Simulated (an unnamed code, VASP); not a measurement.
MgZnO4 in VASP and in the unnamed code

File INCAR:

```
PREC = Accurate
ENCUT = 600
EDIFF = 1E-6
ISMEAR = 0
SIGMA = 0.1
LREAL = False
LASPH = True
NELM = 120
ALGO = Normal
ISIF = 2
LWAVE = False
LCHARG = True
GGA = PE
LELF = True
LVHAR = True
NBANDS = 32
GGA_COMPAT = False
```

The input KPOINTS:

```
Automatic mesh
0
Gamma
  6 6 4
```

The input POSCAR:

```
MgZnO4
1.0
    3.2515632500      0.0000000000      0.0000000000
    0.0000000000      3.2515632500      0.0000000000
    0.0000000000      0.0000000000      5.4857268000
Mg Zn O
1 1 4
Direct
    0.0000000000      0.0000000000      0.0000000000
    0.5000000000      0.5000000000      0.5000000000
    0.0000000000      0.0000000000      0.6013339800
    0.5000000000      0.5000000000      0.1024750000
    0.5000000000      0.5000000000      0.8975250000
    0.0000000000      0.0000000000      0.3986660200
```

Input for the unnamed code:

```yaml
crystal:
  lattice:
    - [3.25156325, 0.0, 0.0]
    - [0.0, 3.25156325, 0.0]
    - [0.0, 0.0, 5.4857268]
  atoms:
    - { symbol: Mg, position: [0.0, 0.0, 0.0] }
    - { symbol: Zn, position: [0.5, 0.5, 0.5] }
    - { symbol: O, position: [0.0, 0.0, 0.60133398] }
    - { symbol: O, position: [0.5, 0.5, 0.102475] }
    - { symbol: O, position: [0.5, 0.5, 0.897525] }
    - { symbol: O, position: [0.0, 0.0, 0.39866602] }
basis:
  ecutwfc: 420
kpoints:
  mp_grid: { grid: [6, 6, 4] }
hamiltonian:
  xc: pbe
scf:
  occupations: { method: gaussian, width: 0.1 }
  lower_state_search: "off"
output:
  forces: true
  stress: true
  eigenvalues: true
```

Change from the starting cell: species swapped into the PrDyC4 type (P4/mmm, No. 123).

Alike in both runs: task single point; functional PBE; k mesh 6 × 6 × 4; occupations gaussian, width 0.1 eV; no spin polarisation.

|  | VASP | unnamed code |
| --- | --- | --- |
| version | VASP 6.6.1 | unnamed code |
| potentials or method | VASP PAW PBE potentials, release 64 (Mg_sv, Zn, O), cutoff 600 eV | scalar-relativistic, plane waves, PAW |
| valence electrons in the cell | 46 | 46 |

The unnamed code gave:

| Quantity | Value |
| --- | --- |
| gap on the k mesh at the Fermi level (eV) | none |
| rms of the force components (eV/Å) | 12.645 |

Problem. What did VASP give for the same quantities?

Solution. gap on the k mesh at the Fermi level (eV): none; rms of the force components (eV/Å): 14.068.

Atom by atom the forces differ by 1.424 eV/Å (rms over components). A gap of «none» marks a metal or a gap that the smearing closes. With one functional, cell and mesh, what is left measures potentials, basis and numerics.

Noted on VASP's run: the cutoff is short for stress, so the pressure is rough; the standard files for N, O and F lose accuracy on very short bonds.

A closer look at the VASP input:

A setting needs another look in the VASP run above. ENCUT = 600 eV leaves little margin over the default cutoff (ENMAX) of the Mg_sv potential. An incomplete basis shows most in the stress, where it acts as a false pressure (Pulay stress), and so also in a relaxed cell. The usual choice for stresses is about 1.3 times the largest ENMAX.

The run was repeated with this line in the INCAR, all else as before:

```
ENCUT = 650
```

|  | first run | second run |
| --- | --- | --- |
| pressure (GPa) | 64.07 | 63.92 |
| largest force on an atom (eV/Å) | 30.522 | 30.506 |

Here the values hardly move, which could only be known by checking.

Both runs used VASP 6.6.1, the later one in a build with local bug fixes that don't change this comparison.

Launch commands:

- VASP: `mpirun -np 1 vasp_std > vasp.out`
- unnamed code: `dft run input.yaml --threads 1 --pin off --max-ram 2560MiB --backend cpu --events-out ev --progress --plain --runs-dir out`
